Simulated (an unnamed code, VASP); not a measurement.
# BAs in two plane-wave programs, part 2 of 2

One calculation is typed for both programs; each brings its own data sets. How far apart do they land? The cell is taken from a series of runs on this material, whose earlier steps may have relaxed, scaled, displaced or heated it; both programs get it as it stands.

VASP 6.6.1 and the unnamed code.

So far: Set-up; VASP: G0W0 gap, LDA.

## 3. The unnamed code: G0W0 gap, LDA

Level of this step: the unnamed code beside VASP: G0W0 on Kohn-Sham DFT, plane waves, LDA (unnamed code).

The unnamed code runs on its default PAW (the set named soft_2) files.

The same cell, functional (in two slightly different forms) and mesh now go to the unnamed code, which takes its cutoff from its data sets.

Contents of input.yaml:

```yaml
crystal:
  lattice:
    - [-1.6973691728, -2.4004424983, 1.6868551855]
    - [1.6973691728, -2.4004424983, 1.6868551855]
    - [0.0, 3.5e-09, 3.3737103661]
  atoms:
    - { symbol: B, position: [0.000249072, 0.000249072, -0.000249072] }
    - { symbol: As, position: [0.749750928, 0.749750928, 0.750249072] }
kpoints:
  mp_grid: { grid: [6, 6, 6] }
hamiltonian:
  xc: lda
scf:
  occupations: { method: fixed }
gw:
  n_empty_bands: 114
  ecut_chi: 150.0
  qp_bands: [v3, c3]
  screening: { model: contour_deformation }
```

The run is started by

```bash
dft run input.yaml --threads 8 --pin off --max-ram 18432MiB --backend cpu --events-out ev --progress --plain --runs-dir out
```

Numbers of over 12 decimals in the logs are rounded to 6 here.

The log of the run:

```text
Engine: dft, aarch64-unknown-linux-gnu
Pseudopotentials: kind: paw
Pseudopotential: B, paw, valence charge 3, recommended cutoff 420 eV (normal), B.paw
Pseudopotential: As, paw, valence charge 15, recommended cutoff 420 eV (normal), As.paw
Functional definition: SPW92
  exchange = slater_x
  correlation = pw_c
Crystal: 2 atoms, lattice volume = 27.492 Å³
Basis set: ecut = 420 eV, 533 PW (Γ)
Bands: 13, of which v1, the nominal top of the filled ones, is band 9 counted from 1 (8 counted from 0)
Symmetry: 4 space group operations
Space group: Imm2 (ITA 44), of the structure as read, at distance tolerance 3.0e-5 Å
k-points: 46 of 216 (time reversal used)
Non-local potential: B, projectors of the file, l = 0: 2, l = 1: 2, l = 2: 1
Non-local potential: As, projectors of the file, l = 0: 2, l = 1: 2, l = 2: 3, l = 3: 1
PAW form: soft (Blöchl's): semilocal exchange-correlation on the pseudo side does not see the compensation charge
PAW frozen core: B, regenerated for the run's functional, and the local potential with it (the file was generated under x = pbe(κ = 0.804, μ = 0.219515), c = pbe(β = 0.066725))
PAW frozen core: As, regenerated for the run's functional, and the local potential with it (the file was generated under x = pbe(κ = 0.804, μ = 0.219515), c = pbe(β = 0.066725))
PAW one-centre angular grid: B, 110 points (default); XC on 64 Gauss nodes
PAW one-centre angular grid: As, 590 points (default); XC on 64 Gauss nodes
Initial density: superposition of atomic densities (neutral atoms: chi_scale 0, normalization atom), corrected by the library's trained network
Initial wavefunctions: pseudopotential atomic-orbital guess
Functional: x = slater, c = lda
SCF iter   1: F=—  HF=-4923.497717 eV  |F-HF|=—  |Δ(HF+E_count)|=         —  Δρ=6.99e-3  dr2=1.36e-2  ethr=1.77e-3  ⟨swp⟩=4.5  Hψ=2999  notcnv=0  defer=62
preconditioner: auto → none  [insulator: Δε(μ)=1.187 eV  Ē_g=12.283 eV  n_scr=8 (ndim 8)  ℏωp=20.0 eV  f_vac=0.001  ε∞_Penn≈3.7]
SCF iter   2: F=—  HF=-4923.493381 eV  |F-HF|=—  |Δ(HF+E_count)|=   4.34e-3  Δρ=2.14e-3  dr2=7.70e-4  ethr=7.56e-5  ⟨swp⟩=2.0  Hψ=1092  notcnv=0  defer=90
SCF iter   3: F=—  HF=-4923.493033 eV  |F-HF|=—  |Δ(HF+E_count)|=   3.48e-4  Δρ=1.04e-3  dr2=1.27e-4  ethr=4.28e-6  ⟨swp⟩=2.0  Hψ=1105  notcnv=0  defer=91
SCF iter   4: F=—  HF=-4923.493007 eV  |F-HF|=—  |Δ(HF+E_count)|=   2.66e-5  Δρ=3.57e-4  dr2=1.36e-5  ethr=7.03e-7  ⟨swp⟩=1.0  Hψ=598  notcnv=0  defer=30
SCF iter   5: F=—  HF=-4923.493003 eV  |F-HF|=—  |Δ(HF+E_count)|=   3.29e-6  Δρ=5.63e-5  dr2=3.58e-7  ethr=7.54e-8  ⟨swp⟩=2.0  Hψ=1008  notcnv=0
SCF iter   6: F=-4923.493003 eV  HF=-4923.493003 eV  |F-HF|=5.00e-10  |Δ(HF+E_count)|=   3.38e-9  Δρ=5.15e-6  dr2=2.57e-9  ethr=5.56e-10  ⟨swp⟩=3.6  Hψ=1946  notcnv=0
SCF 1 converged in 6 iterations: F = -4923.493003 eV  dr2 = 2.57e-9
  greatest PAW one-centre occupation: 0.999 electrons in one spin orbital (limit 2), on the As atom at site 1 (counted from 0), in its partial waves of l = 2
NSCF: frozen V_eff on 46 k-points
G₀W₀ screening: q 1/46
[... further progress lines ...]
NSCF: frozen V_eff on 1 k-points
NSCF: frozen V_eff on 1 k-points
[...]
SCF converged after 6 iterations
Free energy (F): -4923.493003 eV
Harris-Foulkes:  -4923.493003 eV  (|F-HF|=5.00e-10)
Internal energy: -4923.493003 eV  (E = F + TS)
E sigma→0 (E₀):  -4923.493003 eV
Fermi energy:    10.741039 eV
--- Per-component energies (eV) ---
  E_band       = -218.211725
  E_kinetic    = 152.330414
  E_local      = -1710.868425  (includes V_loc(G=0)·N_el)
  E_nonlocal   = -652.047127
  E_hartree    = 944.459525
  E_xc         = -110.921849
  E_vxc        = -117.716938  (∫ρ·V_xc dr)
  E_paw        = -1827.821678  (= ΣΔE_a)
  E_vpaw       = 221.171127  (= ΣTr[D̂ρ^β])
  E_aug_tail   = 0.000007  (compensation charges beyond the density's cutoff)
  E_ewald      = -1720.744935
  E_core_change = 2.121064  (= ΣΔE_core)
  E_smearing   = -0.000000  (= −TS)
  E_closure    = 0.000000  (closes the sum)
  Σ components = -4923.493003   (vs F -4923.493003, Δ=0.00e0)
--- Band table (eV; the first three rows and the last of 46) ---
  k-point 0: bands = [... 5 lower, -4.6067, 10.6876, 10.6957, 10.7410, 13.8925, 13.9562, 13.9899, 15.2485]
  k-point 1: bands = [... 5 lower, -4.1569, 7.8007, 10.0201, 10.0213, 13.8992, 14.7829, 14.8462, 17.2448]
  k-point 2: bands = [... 5 lower, -2.9018, 4.0496, 9.1830, 9.1992, 13.4567, 15.4715, 15.4958, 19.2198]
  k-point 45: bands = [... 5 lower, -0.5518, 2.3244, 6.6466, 6.7400, 12.0434, 12.2019, 21.8598, 21.8887]
[...]
28     9      7.5161   -16.3827     1.8917   -14.0103  0.7732     7.0327     7.0354  root
    28    10     14.4509    -8.0990    -4.8374   -13.4070  0.7857    14.9239    14.9215  root
    28    11     15.8444    -7.1539    -5.3157   -12.9144  0.7780    16.2915    16.2892  root
    28    12     16.5059    -8.3518    -5.3587   -14.1734  0.7706    16.9714    16.9689  root
    29     7      2.5939   -18.3737     4.3529   -13.4514  0.7144     2.0226     2.0245  root
    29     8      7.0793   -16.8905     2.0974   -14.2926  0.7662     6.5760     6.5789  root
    29     9      8.2018   -16.6604     1.7396   -14.4570  0.7782     7.7358     7.7380  root
    29    10     13.7627    -8.2588    -4.6165   -13.2990  0.7943    14.1880    14.1863  root
    29    11     16.1556    -8.4248    -5.4422   -14.3785  0.7677    16.6702    16.6671  root
    29    12     17.0574    -7.8690    -5.5639   -13.9607  0.7664    17.5886    17.5853  root
    30     7      4.0433   -19.0173     3.7327   -14.7088  0.7255     3.4636     3.4674  root
    30     8      5.8846   -16.5445     2.5623   -13.4540  0.7534     5.3526     5.3564  root
    30     9      7.5252   -16.4010     1.8878   -14.0324  0.7733     7.0418     7.0444  root
    30    10     14.4033    -8.1094    -4.8243   -13.4031  0.7860    14.8752    14.8728  root
    30    11     15.8027    -7.1683    -5.3124   -12.9254  0.7781    16.2496    16.2474  root
    30    12     16.4628    -8.3085    -5.3408   -14.1094  0.7712    16.9254    16.9228  root
    31     7      2.6795   -19.3950     4.6439   -14.0814  0.7113     2.0050     2.0098  root
    31     8      5.5938   -16.4584     2.6495   -13.2766  0.7507     5.0574     5.0614  root
    31     9      5.7855   -16.3193     2.5758   -13.2234  0.7528     5.2617     5.2655  root
    31    10     14.4524    -7.6010    -4.7911   -12.7367  0.7875    14.7983    14.7970  root
    31    11     14.5820    -7.7888    -4.9465   -13.2258  0.7886    15.0752    15.0724  root
    31    12     19.2615    -7.5827    -6.4734   -14.5511  0.7446    19.7576    19.7565  root
    32     7      2.7942   -18.8562     4.4135   -13.8226  0.7147     2.1706     2.1741  root
    32     8      5.3516   -16.8704     2.8343   -13.4970  0.7464     4.8089     4.8125  root
[...]
44    11     17.7841    -6.8011    -6.4007   -13.7885  0.7403    18.3721    18.3708  root
    44    12     18.7490    -7.6360    -6.4322   -14.6441  0.7446    19.3277    19.3249  root
    45     7      2.3244   -19.2163     4.7482   -13.8181  0.7087     1.6693     1.6744  root
    45     8      6.6466   -16.7987     2.3341   -13.9410  0.7632     6.1191     6.1230  root
    45     9      6.7400   -16.8211     2.3207   -13.9777  0.7638     6.2134     6.2172  root
    45    10     12.0434    -7.6723    -4.2159   -12.2338  0.8062    12.3899    12.3890  root
    45    11     12.2019    -7.8661    -4.1747   -12.2940  0.8036    12.4556    12.4551  root
    45    12     21.8598    -7.4335    -7.6674   -15.7263  0.7235    22.4909    22.4852  root
```

The job ended after 97 s (8 threads of Arm Neoverse V2, shared host; peak memory 0.61 GiB).

Reading the cycles: dr2 is the Hartree energy of the density residual (eV), the measure of convergence; HF is the Harris–Foulkes estimate of the energy, which meets the free energy F at convergence.

## 4. Comparison

Known differences besides the potentials themselves: the two LDA forms differ slightly; fixed occupations in the unnamed code, narrow Gaussian smearing in VASP; the data sets hold 18 valence electrons in the unnamed code (on its default PAW (the set named soft_2) files) and 8 in VASP; the cutoff is 420 eV in the unnamed code and 340 eV in VASP; VASP's log shows a relativistic correction to its local exchange, the unnamed code's none; the unnamed code integrates over frequency by contour deformation, VASP on a grid of NOMEGA points. Total energies have different zeros and are not compared.

Both answers:

```csv
quantity,unnamed code,VASP,difference
G0W0 gap on the mesh (eV),1.85,1.81,+0.03
Kohn-Sham gap under it (eV),1.19,1.18,+0.01
```

## 5. Results

```json
{"difference in G0W0 gap on the mesh (G0W0 gap, LDA)": "0.035 eV"}
```

In words: The difference in G0W0 gap on the mesh is 0.035 eV (G0W0 gap, LDA). The data sets hold unlike numbers of valence electrons (18 in the unnamed code and 8 in VASP), so part of the differences comes from the potentials. How closely two codes agree says nothing of how well the functional describes the real material.

[Lines on the potential files, build, host, timing and source positions are cut from VASP's logs without a mark.]

[Logs are printed without paths, hosts, clocks, repeated set-up lines and the standing remarks that a program may print on its own settings, such as how far it seeks lower states.]

[Hosts, paths, dates, database ids (printed as entryN), source tags and the programs' standing remarks are cut or masked in the printed files.]
